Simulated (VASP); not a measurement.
# GW on GaN, part 3 of 3

Aim: the quasiparticle gap of GaN, and what it costs to get it. The cell is of the wurtzite type, one of the forms listed for this formula. The start is a cell from a database of measured crystal structures.

VASP 6.6.1, plane waves and PAW; the level of theory is named at each step.

So far, quasiparticle gap on the mesh (eV): step 4 (G0W0, k-mesh 3×3×2) 2.95. Also gap on the k-mesh (eV): step 3 (empty bands, k-mesh 3×3×2) 1.94; step 5 (ground state, k-mesh 3×3×4) 1.94.

The database entry behind the starting cell differs from later determinations by our own check (about 0.3 % short, ideal inner coordinate), so it need not match the best structure at ambient conditions.

**7. G0W0, k-mesh 3×3×4**

This step: G0W0 on PBE; plane waves and PAW (Ga_d_GW, N_GW) (VASP 6.6.1).

The mesh goes to 3×3×4.

File INCAR:

```
SYSTEM = GaN
PREC = Accurate
ENCUT = 450
ISMEAR = 0
SIGMA = 0.01
LREAL = .FALSE.
GGA = PE
NBANDS = 104
ALGO = EVGW0
NELMGW = 1
ENCUTGW = 100
NOMEGA = 48
PRECFOCK = Fast
NBANDSGW = 32
LWAVE = .FALSE.
LCHARG = .FALSE.
```

File POSCAR:

```
GaN
1.0
    3.1800000000      0.0000000000      0.0000000000
   -1.5900000000      2.7539607840      0.0000000000
    0.0000000000      0.0000000000      5.1660000000
Ga N
2 2
Direct
    0.3333333333      0.6666666667      0.0000000000
    0.6666666667      0.3333333333      0.5000000000
    0.3333333333      0.6666666667      0.3750000000
    0.6666666667      0.3333333333      0.8750000000
```

File KPOINTS:

```
Automatic mesh
0
Gamma
3 3 4
0 0 0
```

PAW data sets: Ga_d_GW and N_GW (PBE family, release 64).

Started as:

```
$ mpirun -np 8 vasp_std
```

Output:

```text
[banner, memory and clock lines left out]
running    8 mpi-ranks, on    1 nodes
[...]
[... a notice as in an earlier step ...]

 [... a notice as in an earlier step ...]

 LDA part: xc-table for (Slater+PW92), standard interpolation
 found WAVECAR, reading the header
 POSCAR, INCAR and KPOINTS ok, starting setup
[...]
reading WAVECAR
 the WAVECAR file was read successfully
 initial charge from wavefunction
 available memory per node:    129.10 GB, setting MAXMEM to    132194

 The Fermi energy was updated, please check that it is located mid-gap
 values below the HOMO (VB) or above the LUMO (CB) will cause erroneous energies
 E-fermi :   6.2988

 calculate exact exchange contribution
 the WAVEDER file was read successfully
energies w=
    0.000    0.000    0.770    0.000    1.537    0.000    2.298    0.000
    3.050    0.000    3.792    0.000    4.521    0.000    5.238    0.000
    5.941    0.000    6.631    0.000    7.308    0.000    7.975    0.000
[...]
total number of BLAS operations         77.18 Gflops
NQ=   5    0.3333    0.0000    0.2500,
|.........|.........|.........|.........|.........|.........|.........|.........
 performed       1241000 updates of chi_q(r,r)
 total number of BLAS operations        106.98 Gflops
NQ=   6    0.3333    0.3333    0.2500,
|.........|.........|.........|.........|.........|.........|.........|.........
 performed       1485000 updates of chi_q(r,r)
 total number of BLAS operations        126.16 Gflops
NQ=   7    0.0000    0.0000    0.5000,
|.........|.........|.........|.........|.........|.........|.........|.........
 performed       1656000 updates of chi_q(r,r)
 total number of BLAS operations        144.60 Gflops
NQ=   8    0.3333    0.0000    0.5000,
|.........|.........|.........|.........|.........|.........|.........|.........
 performed       1967000 updates of chi_q(r,r)
 total number of BLAS operations        171.53 Gflops
NQ=   9    0.3333    0.3333    0.5000,
|.........|.........|.........|.........|.........|.........|.........|.........
 performed       2184000 updates of chi_q(r,r)
 total number of BLAS operations        191.86 Gflops
 resolving degeneracies of screened two electron integrals

 calculate QP shifts <psi_nk| G(iteration)W_0 |psi_nk>: iteration 1
 entering main loop
```

Run time: 22 s. Hardware: 8 MPI ranks of Intel Xeon 6975P-C (Granite Rapids), shared host; peak memory 1.1 GiB; 2.4 min of CPU time.

Parts of OUTCAR (step 7):

```text
 QP shifts <psi_nk| G(iteration)W_0 |psi_nk>: iteration 1
 for sc-GW calculations column KS-energies equals QP-energies in previous step
 and V_xc(KS)=  KS-energies - (<T + V_ion + V_H > + <T+V_H+V_ion>^1  + <V_x>^1)
 k-point   1 :       0.0000    0.0000    0.0000
  band No.  KS-energies  QP-energies   sigma(KS)   V_xc(KS)     V^pw_x(r,r')   Z            occupation Imag(sigma)
    ...
     15       4.2620       3.7933     -17.4634     -16.8466     -21.1874       0.7599       2.0000       0.1079
     16       5.2605       5.0394     -17.9762     -17.6909     -20.9438       0.7752       2.0000       0.0802
     17       5.3310       4.9814     -18.2406     -17.7858     -21.8006       0.7688       2.0000       0.0948
     18       5.3310       4.9814     -18.2406     -17.7858     -21.8006       0.7688       2.0000       0.0948
     19       7.2665       8.0312     -12.4733     -13.4285      -8.9769       0.8006       0.0000      -0.0740
     20       9.5670      10.4738     -11.4201     -12.5540      -7.0528       0.7997       0.0000      -0.0976
     21      14.5700      15.6847     -13.0275     -14.5143      -7.6667       0.7497       0.0000      -0.1861
     22      15.1614      15.9692     -10.2372     -11.2487      -5.2422       0.7987       0.0000      -0.1430
    ...

[... 1 part as in an earlier step ...]

[... 2 further parts left out ...]
[key lines of the parts left out:]
E-fermi :   6.2988
```

The gap is now 2.992 eV, +42 meV against the GW run before. The band edges change places after GW: the least gap now runs from band 16 at Γ to band 19 at Γ, while the states that bound the starting gap (band 17 at Γ, band 19 at Γ) lie 3.050 eV apart. Spin-orbit coupling is left out.

**8. Ground state, k-mesh 6×6×4**

This step: PBE; plane waves and PAW (Ga_d_GW, N_GW) (VASP 6.6.1).

Many-body steps start from the orbitals of a self-consistent run, here PBE. EDIFF is tight for accurate orbitals, and a narrow smearing avoids fractional occupations.

File INCAR:

```
SYSTEM = GaN
PREC = Accurate
ENCUT = 450
EDIFF = 1E-08
NELM = 100
ISMEAR = 0
SIGMA = 0.01
LREAL = .FALSE.
ALGO = Normal
GGA = PE
NBANDS = 24
LORBIT = 11
LWAVE = .TRUE.
LCHARG = .FALSE.
KPAR = 8
```

POSCAR is that of step 7.

File KPOINTS:

```
Automatic mesh
0
Gamma
6 6 4
0 0 0
```

Started as:

```
$ mpirun -np 8 vasp_std
```

Output:

```text
[banner, memory and clock lines left out]
running    8 mpi-ranks, on    1 nodes
[...]
[... a notice as in an earlier step ...]

 LDA part: xc-table for (Slater+PW92), standard interpolation
 POSCAR, INCAR and KPOINTS ok, starting setup
[...]
entering main loop
       N       E                     dE             d eps       ncg     rms          rms(c)
DAV:   1     0.388326237175E+03    0.38833E+03   -0.18587E+04  1008   0.231E+03
DAV:   2     0.223334842380E+02   -0.36599E+03   -0.35220E+03  1168   0.542E+02
DAV:   3    -0.262791820978E+02   -0.48613E+02   -0.48127E+02  1200   0.232E+02
DAV:   4    -0.282625564375E+02   -0.19834E+01   -0.19778E+01  1384   0.555E+01
[...]
DAV:  15    -0.242526220035E+02   -0.36627E-07   -0.83577E-08  1456   0.448E-03    0.165E-04
DAV:  16    -0.242526220221E+02   -0.18674E-07   -0.90278E-09   872   0.119E-03    0.440E-05
DAV:  17    -0.242526220211E+02    0.10441E-08   -0.13911E-09   696   0.881E-04
   1 F= -.24252622E+02 E0= -.24252622E+02  d E =-.263889E-38
 writing wavefunctions
```

Wall time 3.6 s (8 MPI ranks); peak memory 1.3 GiB.

OUTCAR, selected parts (step 8):

```text
  Total        1.4077290      1.4077290      2.0185812      0.0000000      0.0000000      0.0000000
  in kB       49.8528927     49.8528927     71.4854299      0.0000000      0.0000000      0.0000000
  external PRESSURE =      57.0637384 kB  Pullay stress =       0.0000000 kB

 POSITION                                       TOTAL-FORCE (eV/Angst)
 -----------------------------------------------------------------------------------
     -0.00000      1.83597      0.00000         0.000000      0.000000     -0.135155
      1.59000      0.91799      2.58300        -0.000000     -0.000000     -0.135155
     -0.00000      1.83597      1.93725        -0.000000      0.000000      0.135155
      1.59000      0.91799      4.52025        -0.000000      0.000000      0.135155
 -----------------------------------------------------------------------------------
    total drift:                               -0.000000      0.000000      0.000347

  FREE ENERGIE OF THE ION-ELECTRON SYSTEM (eV)
  ---------------------------------------------------
  free  energy   TOTEN  =       -24.2526220211 eV

  energy  without entropy=      -24.2526220211  energy(sigma->0) =      -24.25262202

[... 1 part as in an earlier step ...]

[... 2 further parts left out ...]
[key lines of the parts left out:]
E-fermi :   5.3341
```

The cell has a gap of 1.97 eV on this mesh and a pressure of +5.7 GPa, which holds the misfit of the given cell and coordinates with this functional, and any error of cutoff, mesh and data sets. Spin-orbit coupling is left out, which can shift or reorder these edges. Forces of up to 0.14 eV/Å remain in these settings.

**9. Empty bands, k-mesh 6×6×4**

The empty bands are made again, for the run that follows.

File INCAR:

```
SYSTEM = GaN
PREC = Accurate
ENCUT = 450
ISMEAR = 0
SIGMA = 0.01
LREAL = .FALSE.
GGA = PE
NBANDS = 104
ALGO = Exact
NELM = 1
LWAVE = .TRUE.
LCHARG = .FALSE.
LOPTICS = .TRUE.
NEDOS = 1000
CSHIFT = 0.1
```

POSCAR is that of step 8.

KPOINTS is that of step 8.

Started as:

```
$ mpirun -np 8 vasp_std
```

Output:

```text
[... set-up lines as in an earlier step ...]
 entering main loop
       N       E                     dE             d eps       ncg     rms          rms(c)
DIA:   1    -0.242526220196E+02   -0.24253E+02    0.00000E+00     0   0.000E+00
   1 F= -.24252622E+02 E0= -.24252622E+02  d E =-.115771E-52
 writing wavefunctions
 optical routines
 imaginary and real dielectric function
 recalculating local potential from charge density
 direction            1
 direction            2
 direction            3
```

The job ended after 9.4 s (8 MPI ranks; peak memory 1.4 GiB; 59 s of CPU time).

From OUTCAR (step 9):

```text
  Total        1.4090217      1.4090217      2.0198872      0.0000000      0.0000000      0.0000000
  in kB       49.8986716     49.8986716     71.5316798      0.0000000      0.0000000      0.0000000
  external PRESSURE =      57.1096743 kB  Pullay stress =       0.0000000 kB

 POSITION                                       TOTAL-FORCE (eV/Angst)
 -----------------------------------------------------------------------------------
     -0.00000      1.83597      0.00000         0.000000     -0.000000     -0.135156
      1.59000      0.91799      2.58300        -0.000000      0.000000     -0.135156
     -0.00000      1.83597      1.93725         0.000000      0.000000      0.135156
      1.59000      0.91799      4.52025         0.000000      0.000000      0.135156
 -----------------------------------------------------------------------------------
    total drift:                               -0.000000      0.000000      0.000348

  FREE ENERGIE OF THE ION-ELECTRON SYSTEM (eV)
  ---------------------------------------------------
  free  energy   TOTEN  =       -24.2526220196 eV

  energy  without entropy=      -24.2526220196  energy(sigma->0) =      -24.25262202

[... 1 part as in an earlier step ...]

[... 2 further parts left out ...]
[key lines of the parts left out:]
E-fermi :   5.3511
```

**10. G0W0, k-mesh 6×6×4**

This step: G0W0 on PBE; plane waves and PAW (Ga_d_GW, N_GW) (VASP 6.6.1).

The mesh goes to 6×6×4.

File INCAR:

```
SYSTEM = GaN
PREC = Accurate
ENCUT = 450
ISMEAR = 0
SIGMA = 0.01
LREAL = .FALSE.
GGA = PE
NBANDS = 104
ALGO = EVGW0
NELMGW = 1
ENCUTGW = 100
NOMEGA = 48
PRECFOCK = Fast
NBANDSGW = 32
LWAVE = .FALSE.
LCHARG = .FALSE.
```

POSCAR is that of step 9.

KPOINTS is that of step 9.

Started as:

```
$ mpirun -np 8 vasp_std
```

Output:

```text
[banner, memory and clock lines left out]
running    8 mpi-ranks, on    1 nodes
[...]
[... a notice as in an earlier step ...]

 [... a notice as in an earlier step ...]

 LDA part: xc-table for (Slater+PW92), standard interpolation
 found WAVECAR, reading the header
 POSCAR, INCAR and KPOINTS ok, starting setup
[...]
reading WAVECAR
 the WAVECAR file was read successfully
 initial charge from wavefunction
 available memory per node:    130.24 GB, setting MAXMEM to    133363

 The Fermi energy was updated, please check that it is located mid-gap
 values below the HOMO (VB) or above the LUMO (CB) will cause erroneous energies
 E-fermi :   6.2303

 calculate exact exchange contribution
 the WAVEDER file was read successfully
energies w=
    0.000    0.000    0.706    0.000    1.410    0.000    2.107    0.000
    2.797    0.000    3.477    0.000    4.146    0.000    4.802    0.000
    5.447    0.000    6.080    0.000    6.701    0.000    7.312    0.000
[...]
total number of BLAS operations       1329.92 Gflops
NQ=  17    0.3333    0.0000    0.5000,
|.........|.........|.........|.........|.........|.........|.........|.........
 performed      16475000 updates of chi_q(r,r)
 total number of BLAS operations       1420.33 Gflops
NQ=  18    0.5000    0.0000    0.5000,
|.........|.........|.........|.........|.........|.........|.........|.........
 performed      17280000 updates of chi_q(r,r)
 total number of BLAS operations       1484.75 Gflops
NQ=  19    0.1667    0.1667    0.5000,
|.........|.........|.........|.........|.........|.........|.........|.........
 performed      18364000 updates of chi_q(r,r)
 total number of BLAS operations       1575.04 Gflops
NQ=  20    0.3333    0.1667    0.5000,
|.........|.........|.........|.........|.........|.........|.........|.........
 performed      19608000 updates of chi_q(r,r)
 total number of BLAS operations       1674.61 Gflops
NQ=  21    0.3333    0.3333    0.5000,
|.........|.........|.........|.........|.........|.........|.........|.........
 performed      20306000 updates of chi_q(r,r)
 total number of BLAS operations       1739.81 Gflops
 resolving degeneracies of screened two electron integrals

 calculate QP shifts <psi_nk| G(iteration)W_0 |psi_nk>: iteration 1
 entering main loop
```

Run time: 3.3 min. Hardware: 8 MPI ranks; peak memory 1.7 GiB.

OUTCAR, selected parts (step 10):

```text
 QP shifts <psi_nk| G(iteration)W_0 |psi_nk>: iteration 1
 for sc-GW calculations column KS-energies equals QP-energies in previous step
 and V_xc(KS)=  KS-energies - (<T + V_ion + V_H > + <T+V_H+V_ion>^1  + <V_x>^1)
 k-point   1 :       0.0000    0.0000    0.0000
  band No.  KS-energies  QP-energies   sigma(KS)   V_xc(KS)     V^pw_x(r,r')   Z            occupation Imag(sigma)
    ...
     15       4.1848       3.7064     -17.4751     -16.8512     -20.8415       0.7668       2.0000       0.0837
     16       5.1853       4.8603     -18.1332     -17.7131     -21.2685       0.7736       2.0000       0.0734
     17       5.2451       4.8945     -18.2359     -17.7822     -21.4232       0.7727       2.0000       0.0744
     18       5.2451       4.8945     -18.2359     -17.7822     -21.4232       0.7727       2.0000       0.0744
     19       7.2155       8.0233     -12.4250     -13.4285      -9.1263       0.8050       0.0000      -0.0622
     20       9.5431      10.4728     -11.4227     -12.5739      -7.4030       0.8076       0.0000      -0.0789
     21      14.5038      15.6842     -12.9650     -14.5351      -7.7269       0.7518       0.0000      -0.1637
     22      15.1550      16.0065     -10.1930     -11.2606      -5.3334       0.7976       0.0000      -0.1247
    ...

[... 1 part as in an earlier step ...]

[... 2 further parts left out ...]
[key lines of the parts left out:]
E-fermi :   6.2303
```

The gap is now 3.129 eV, +137 meV against the GW run before. Spin-orbit coupling is left out.

**11. Summary**

This step: GW series: G0W0 on PBE; plane waves and PAW (VASP 6.6.1).

Derived from the runs above.

Cost is wall time times ranks on a shared host, with the step that makes the empty bands. GW runs:

| level | bands | ENCUTGW (eV) | NOMEGA | k mesh | starting gap (eV) | quasiparticle gap (eV) | direct gap (eV) | cost (core minutes) |
| --- | --- | --- | --- | --- | --- | --- | --- | --- |
| G0W0 | 104 | 100 | 48 | 3x3x2 | 1.937 | 2.95 | 2.95 | 1.57 |
| G0W0 | 104 | 100 | 48 | 3x3x4 | 1.935 | 2.992 | 2.992 | 3.49 |
| G0W0 | 104 | 100 | 48 | 6x6x4 | 1.97 | 3.129 | 3.129 | 27.65 |

**12. Results**

```
G0W0 on PBE, 104 bands, ENCUTGW 100 eV, NOMEGA 48, mesh 6×6×4 : 1.970 → 3.129 eV
G0W0 on PBE, 104 bands, ENCUTGW 100 eV, NOMEGA 48, mesh 3×3×2 : 1.937 → 2.950 eV
```

What this shows: G0W0 gives a quasiparticle gap of 3.129 eV on the mesh, 1.16 eV over the PBE gap on the same mesh. On mesh and path the starting valence top lies at Γ and the conduction bottom at Γ, so the starting gap is direct. Both points lie on the GW mesh. The steps of the series move the gap by +42, +137 meV; the last costs 7.9 times the one before. The last step lies outside a tolerance of 30 meV, picked for this account, and the last two together move the gap by +179 meV. Every mesh holds the starting band edges. Bands and response cutoff weren't varied. In the run G0W0 on PBE with 104 bands, ENCUTGW 100 eV and the 3×3×4 mesh, the band edges change places after GW: the least gap now runs from band 16 at Γ to band 19 at Γ, while the states that bound the starting gap (band 17 at Γ, band 19 at Γ) lie 3.050 eV apart. Its difference to runs where they don't change places compares unlike states. In Ga_d_GW the d shell is in the valence without all the semicore s and p states of the same shell; those stay frozen in the core, and how far that moves the GW gap wasn't tested here. Spin-orbit coupling is left out; with Ga in the cell it can split or shift band edges, by an amount that depends on which atoms form them and isn't tested here. The given cell is kept, although it stands at +5.9 GPa at PBE and ENCUT = 450 eV, which holds the mismatch of the given cell with this functional and any basis-set error. Not tabulated here, as repeats of values shown or as unfit to read for their mesh, reference level or band range: eps2 curves (empty bands); eps1 curves and static values (empty bands); gaps (empty bands).

Calculation against experiment:

| quantity | measured | PBE | G0W0 on PBE |
| --- | --- | --- | --- |
| band gap (direct gap) (eV) | 3.4 | 1.94 (-1.46 eV) | 3.13 (-0.27 eV) |

Measured values from arxiv:cond-mat/0412304 (2004).

**Verdict.** The band gap is off by -0.27 eV at G0W0 on PBE: fair agreement. An optical gap can lie under the band gap by the exciton's binding. Zero-point and thermal motion shift the measured gap. No cell relaxation is part of this session.

**A fault in the set-up: too few frequencies**

The main run discussed here is from an earlier part, so its input isn't shown above.

The frequency grid of the run of G0W0 on PBE for GaN with 104 bands and a gap of 2.950 eV drew no warning, which doesn't mean that it is fine enough. NOMEGA = 48 has to cover frequencies up to 225 eV, and near 10 eV its points are 0.66 eV apart. A coarse grid also brings a wide broadening, because the default CSHIFT goes as OMEGAMAX/NOMEGA, and that shifts the quasiparticle levels.

The cure is more frequencies, with the end of the grid's dense part (OMEGAMAX) set by hand. CSHIFT is fixed as well, or the broadening would change with every grid. After a fresh ground state and empty bands, the GW step runs with these changes:

```diff
-NOMEGA = 48
+NOMEGA = 384
+MAXMEM = 1400
+OMEGAMAX = 30
+CSHIFT = 0.2
```

MAXMEM only caps each rank's memory. Started by `mpirun -np 4 vasp_std`, it gives these band edges in OUTCAR:

```text
 k-point   1 :       0.0000    0.0000    0.0000
  band No.  KS-energies  QP-energies   sigma(KS)   V_xc(KS)     V^pw_x(r,r')   Z            occupation Imag(sigma)
    ...
     18       5.3299       5.0619     -18.1433     -17.7857     -21.8308       0.7492       2.0000       0.0461
     19       7.2665       7.9720     -12.5129     -13.4276      -8.5811       0.7713       0.0000      -0.0440
```

The series that tests it:

| run | NOMEGA | OMEGAMAX (eV) | CSHIFT (eV) | spacing near 10 eV (eV) | gap (eV) | wall time |
| --- | --- | --- | --- | --- | --- | --- |
| first run | 48 | default | default | 0.66 | 2.950 | 8.4 s |
| the same again | 48 | default | default | 0.66 | 2.950 | 12 s |
| test | 192 | 30 | 0.4 | 0.30 | 2.934 | 13 s |
| test | 192 | 30 | 0.2 | 0.30 | 2.909 | 17 s |
| rerun | 384 | 30 | 0.2 | 0.15 | 2.910 | 20 s |

Doubling the grid from 192 to 384 points moves the gap by 1 meV. Halving the broadening from 0.4 to 0.2 eV moves it by 24 meV. The rerun is thus converged in the frequency integration to about 0.02 eV. The first run was on 8 MPI ranks of Intel Xeon 6975P-C (Granite Rapids), shared host. The new runs used another build of VASP 6.6.1, on 4 MPI ranks of AMD EPYC (Zen 4) in a virtual machine, shared host.

Each of these GW runs was repeated in this way:

| run | first gap (eV) | rerun (eV) | change (eV) | NOMEGA | last doubling (eV) | wall time, on various hosts |
| --- | --- | --- | --- | --- | --- | --- |
| G0W0 on PBE, 3×3×2 mesh | 2.950 | 2.910 | -0.040 | 48 → 384 | +0.001 | 8.4 s (8 ranks) → 20 s (4 ranks) |
| G0W0 on PBE, 3×3×4 mesh (step 7) | 2.992 | 2.967 | -0.024 | 48 → 384 | -0.001 | 22 s (8 ranks) → 37 s (8 ranks) |
| G0W0 on PBE, 6×6×4 mesh (step 10) | 3.129 | 3.112 | -0.017 | 48 → 384 | +0.001 | 3.3 min (8 ranks) → 4.1 min (8 ranks) |

The coarse grids put every gap too high, by 0.02 to 0.04 eV. The reruns' values replace them. Differences between these gaps change by up to 0.023 eV. Anything else that rests on VASP's first quasiparticle levels still carries the first grid's error. Convergence in the bands, the response cutoff and the k mesh is a separate matter, which this test doesn't settle.

[Lines on the potential files, build, host, timing and source positions are cut from VASP's logs without a mark.]

[Logs are printed without paths, hosts, clocks, repeated set-up lines and the standing remarks that a program may print on its own settings, such as how far it seeks lower states.]

[Hosts, paths, dates, database ids (printed as entryN), source tags and the programs' standing remarks are cut or masked in the printed files.]

[Pressures printed for these runs are not shown converged in the cutoff: they can be off by several GPa and have the wrong sign.]
